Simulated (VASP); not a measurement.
# SiC3 (R3m) in VASP: settings compared, part 2 of 2

VASP 6.6.1. The steps go on from the part before.

## (4) Relaxation of cell and atoms, PBE

INCAR reads:

```
SYSTEM = SiC3
PREC = Accurate
ENCUT = 600
EDIFF = 1E-6
ISMEAR = 0
SIGMA = 0.02
LREAL = .False.
LASPH = .True.
NELM = 80
ALGO = Fast
ISIF = 3
LWAVE = .False.
LCHARG = .False.
GGA = PE
IBRION = 2
NSW = 60
EDIFFG = -0.02
```

KPOINTS reads:

```
Automatic mesh
0
Gamma
  10 10 10
  0 0 0
```

POSCAR reads:

```
SiC3
1.0
    0.0000000000     -2.0179903000     -2.0179903000
   -2.0179903000      0.0000000000     -2.0179903000
    2.0179903000      2.0179903000     -4.0359806000
C Si
3 1
Direct
    0.8750000000      0.8750000000      0.3750000000
    0.3750000000      0.3750000000      0.8750000000
    0.7500000000      0.7500000000      0.7500000000
    0.2500000000      0.2500000000      0.2500000000
```

Potentials or basis: VASP PAW PBE potentials, release 64 (C, Si).

Started as:

```console
> cat potpaw_PBE.64/C/POTCAR potpaw_PBE.64/Si/POTCAR > POTCAR
> mpirun -np 1 vasp_std > vasp.out
```

OUTCAR:

```text
SYSTEM = SiC3
   PREC = Accurate
   ENCUT = 600
   EDIFF = 1E-6
   ISMEAR = 0
   LREAL = .False.
   LASPH = .True.
   NELM = 80
   ISIF = 3
   GGA = PE
   IBRION = 2
   NSW = 60
   EDIFFG = -0.02

 ion  position               nearest neighbor table
   1  0.875  0.875  0.375-   3 1.75   4 1.75   4 1.75   4 1.75
   2  0.375  0.375  0.875-   3 1.75   4 1.75   3 1.75   3 1.75
   3  0.750  0.750  0.750-   2 1.75   2 1.75   1 1.75   2 1.75
   4  0.250  0.250  0.250-   1 1.75   1 1.75   1 1.75   2 1.75

  LATTYP: Found a trigonal (rhomboedric) cell.
 ALAT       =     4.9430465409
 COS(alpha) =     0.8333333333

  Lattice vectors:

 A1 = (   2.0179903000,   4.0359806000,  -2.0179903000)
 A2 = (   4.0359806000,   2.0179903000,  -2.0179903000)
[... 396 lines left out ...]
      2      -4.6855      2.00000
      3      -2.2271      2.00000
      4       6.1953      2.00000
      5       6.1953      2.00000
      6       8.0305      2.00000
      7       9.0803      2.00000
      8       9.0803      2.00000
      9      12.7909      0.00000
     10      13.7173      0.00000
     11      13.7173      0.00000
     12      13.8338      0.00000
[... 331 lines left out ...]
 k-point    24 :       0.4000    0.3000    0.0000
  band No.  band energies     occupation
      1      -6.7700      2.00000
      2      -3.5357      2.00000
      3      -0.6847      2.00000
      4       1.2930      2.00000
      5       2.9678      2.00000
      6       3.6443      2.00000
      7       6.4875      2.00000
      8       7.1300      2.00000
      9      12.1374      0.00000
     10      13.3630      0.00000
     11      15.1497      0.00000
     12      16.1531      0.00000

 [... further k-points ...]

------------------------ aborting loop because EDIFF is reached ----------------------------------------

  FORCE on cell =-STRESS in cart. coord.  units (eV):
  Direction    XX          YY          ZZ          XY          YZ          ZX
  --------------------------------------------------------------------------------------
  -------------------------------------------------------------------------------------
  Total        0.0137531      0.0137531      0.0137531     -0.0047541      0.0047541      0.0047541
  in kB        0.6733970      0.6733970      0.6733970     -0.2327751      0.2327751      0.2327751
  external PRESSURE =       0.6733970 kB  Pullay stress =       0.0000000 kB
[... 19 lines left out ...]
  FREE ENERGIE OF THE ION-ELECTRON SYSTEM (eV)
  ---------------------------------------------------
  free  energy   TOTEN  =       -31.0461858492 eV

  energy  without entropy=      -31.0461858492  energy(sigma->0) =      -31.04618585

 reached required accuracy - stopping structural energy minimisation
```

OSZICAR:

```text
N       E                     dE             d eps       ncg     rms          rms(c)
DAV:   1     0.423165166277E+02    0.42317E+02   -0.87210E+03  2784   0.139E+03
DAV:   2    -0.297186032206E+02   -0.72035E+02   -0.66209E+02  3920   0.213E+02
DAV:   3    -0.328712481582E+02   -0.31526E+01   -0.31276E+01  3680   0.441E+01
[... 91 lines left out ...]
       N       E                     dE             d eps       ncg     rms          rms(c)
DAV:   1    -0.310461995342E+02   -0.46398E-04   -0.47458E-03  2924   0.617E-01    0.327E-02
RMM:   2    -0.310461909928E+02    0.85414E-05   -0.10721E-04  2784   0.975E-02    0.163E-02
RMM:   3    -0.310461859621E+02    0.50307E-05   -0.17348E-05  2784   0.376E-02    0.502E-03
RMM:   4    -0.310461858492E+02    0.11287E-06   -0.29487E-06  2213   0.153E-02
  10 F= -.31046186E+02 E0= -.31046186E+02  d E =-.326663E-04
```

Run time: 100 s. Hardware: 1 thread of Intel Xeon 6975P-C (Granite Rapids), shared host; peak memory 0.2 GiB.

Results:

* Free energy: -31.0462 eV
* Relaxed volume: 8.18 Å³/atom
* Relaxed cell: a = 2.838 Å, b = 2.838 Å, c = 4.970 Å, α = 73.41°, β = 73.41°, γ = 60.00°
* Space group after relaxing (to 0.05 Å): R3m (No. 160)
* Energy gained by relaxing: 188.1 meV/atom
* Ionic steps: 10
* Pressure after relaxing: 0.1 GPa
* Largest force after relaxing: 0.015 eV/Å
* Band gap on the k mesh: 1.51 eV, indirect (least direct gap 3.13 eV)

Forces on the atoms (eV/Å):
```
C    0.003  0.003 -0.003
C    0.007  0.007 -0.007
C   -0.001 -0.001  0.001
Si  -0.009 -0.009  0.009
```

The path:
| step | energy change (eV) | largest force (eV/Å) | pressure (GPa) | volume (Å³) |
| --- | --- | --- | --- | --- |
| 1 | 0.0000 | 5.3981 | 7.88 | 32.87 |
| 2 | -0.1229 | 5.1260 | -12.80 | 34.83 |
| 3 | -0.6153 | 1.9415 | -7.86 | 33.84 |
| 4 | -0.5375 | 4.1022 | 5.97 | 32.41 |
| 5 | -0.7379 | 0.6548 | -2.90 | 33.14 |
| 6 | -0.7457 | 0.5765 | 1.48 | 32.58 |
| 7 | -0.7519 | 0.1176 | -0.35 | 32.81 |
| 8 | -0.7525 | 0.0584 | -0.01 | 32.72 |
| 9 | -0.7526 | 0.0322 | -0.06 | 32.74 |
| 10 | -0.7526 | 0.0149 | 0.07 | 32.72 |

Final structure:
```xyz
4
Lattice="0.0000 -2.0066 -2.0066 -2.0066 0.0000 -2.0066 2.0401 2.0401 -4.0467" Properties=species:S:1:pos:R:3 pbc="T T T"
C    -0.8966   -0.8966   -5.1231
C     0.9627    0.9627   -4.9758
C    -0.0081   -0.0081   -6.0117
Si    0.0175    0.0175   -2.0241
```

Levels at points of the mesh, in eV from the valence-band top:
| k point | band 6 | band 7 | band 8 | band 9 | band 10 | band 11 |
| --- | --- | --- | --- | --- | --- | --- |
| (0.00, 0.00, 0.00) | -1.05 | 0.00 | 0.00 | 3.71 | 4.64 | 4.64 |
| (0.50, 0.00, 0.00) | -5.08 | -4.98 | -2.41 | 3.15 | 4.03 | 6.17 |
| (0.50, 0.50, 0.00) | -5.30 | -2.39 | -1.62 | 1.51 | 2.59 | 6.31 |
| (0.00, 0.00, 0.50) | -2.80 | -0.34 | -0.34 | 3.79 | 5.22 | 5.22 |

## (5) Relaxation of cell and atoms, PBEsol

INCAR reads:

```
SYSTEM = SiC3
PREC = Accurate
ENCUT = 600
EDIFF = 1E-6
ISMEAR = 0
SIGMA = 0.02
LREAL = .FALSE.
LASPH = .TRUE.
NELM = 60
ALGO = Normal
ISIF = 3
LWAVE = .FALSE.
LCHARG = .FALSE.
GGA = PS
IBRION = 2
NSW = 60
EDIFFG = -0.01
```

KPOINTS reads:

```
Automatic mesh
0
G
  3 3 3
  0 0 0
```

POSCAR is that of step 4.

Started as:

```console
> cat potpaw_PBE.64/C/POTCAR potpaw_PBE.64/Si/POTCAR > POTCAR
> mpirun -np 1 vasp_std > vasp.out
```

Wall time 32 s (1 thread of Intel Xeon Platinum 8259CL at 2.50GHz (Skylake/Cascade Lake), shared host); peak memory 0.15 GiB.

Results (log left out):

```yaml
Free_energy: -32.3474 eV
Relaxed_volume: 8.11 Å³/atom
Relaxed_cell: a = 2.840 Å, b = 2.840 Å, c = 4.927 Å, α = 73.25°, β = 73.25°, γ = 60.00°
Space_group_after_relaxing_to_0.05_Å: R3m (No. 160)
Energy_gained_by_relaxing: 188.2 meV/atom
Ionic_steps: 12
Pressure_after_relaxing: 0.0 GPa
Largest_force_after_relaxing: 0.006 eV/Å
Band_gap_on_the_k_mesh: 1.81 eV, indirect (least direct gap 3.44 eV)
```

Forces on the atoms (eV/Å):
```
C    0.004  0.004 -0.004
C    0.001  0.001 -0.001
C   -0.002 -0.002  0.002
Si  -0.003 -0.003  0.003
```

The path:
```csv
step,energy change (eV),largest force (eV/Å),pressure (GPa),volume (Å³)
1,0.0000,5.4402,4.76,32.87
2,-0.1653,5.1657,-10.32,34.05
3,-0.6106,2.0445,-8.09,33.47
4,-0.4726,4.7808,9.75,31.89
5,-0.7391,0.6995,-2.03,32.73
6,-0.7459,0.6402,0.88,32.37
7,-0.7523,0.1185,-0.37,32.52
8,-0.7529,0.0342,0.03,32.44
9,-0.7529,0.0281,0.02,32.45
10,-0.7529,0.0260,0.00,32.45
11,-0.7529,0.0173,0.02,32.45
12,-0.7529,0.0064,0.01,32.45
```

Final structure:
```
CELL_PARAMETERS angstrom
0.00000 -2.00801 -2.00801
-2.00801 0.00000 -2.00801
2.01333 2.01333 -4.02134
ATOMIC_POSITIONS crystal
C 0.86359 0.86359 0.40924
C 0.38386 0.38386 0.84841
C 0.75407 0.75407 0.73779
Si 0.24848 0.24848 0.25456
```

Levels at points of the mesh, in eV from the valence-band top:
| k point | band 5 | band 6 | band 7 | band 8 | band 9 | band 10 | band 11 | band 12 |
| --- | --- | --- | --- | --- | --- | --- | --- | --- |
| (0.00, 0.00, 0.00) | -2.94 | -0.93 | 0.00 | 0.00 | 3.67 | 4.59 | 4.59 | 4.91 |

Caveat: the k mesh is coarse (spacing up to 0.86 Å⁻¹), so the values aren't converged; the PAW data sets were made with another functional, which shifts forces and pressure a little; an odd mesh through Γ misses points on the zone boundary, where band edges often lie.

## (6) Summary

```tsv
level	k mesh	mesh quality	gap on the mesh (eV)	pressure (GPa)	relaxed volume (Å³/atom)	largest force (eV/Å)
r2SCAN	10 × 10 × 10	not flagged	1.90	0.0	8.10	0.01
PBE	10 × 10 × 10	not flagged	1.51	0.1	8.18	0.01
PBEsol	3 × 3 × 3	coarse	1.81	0.0	8.11	0.01
```

Alike in all rows: task relaxation of cell and atoms; potentials or basis VASP PAW PBE potentials, release 64 (C, Si); no spin polarisation; cell relaxed; cutoff (eV) 600; smearing gaussian 0.02 eV.

Caveats: some runs use coarse meshes; the PAW data sets were made with another functional, which shifts forces and pressure a little (some runs); an odd mesh through Γ misses points on the zone boundary, where band edges often lie (some runs).

Absolute energies hang on the potentials; compare differences alone.
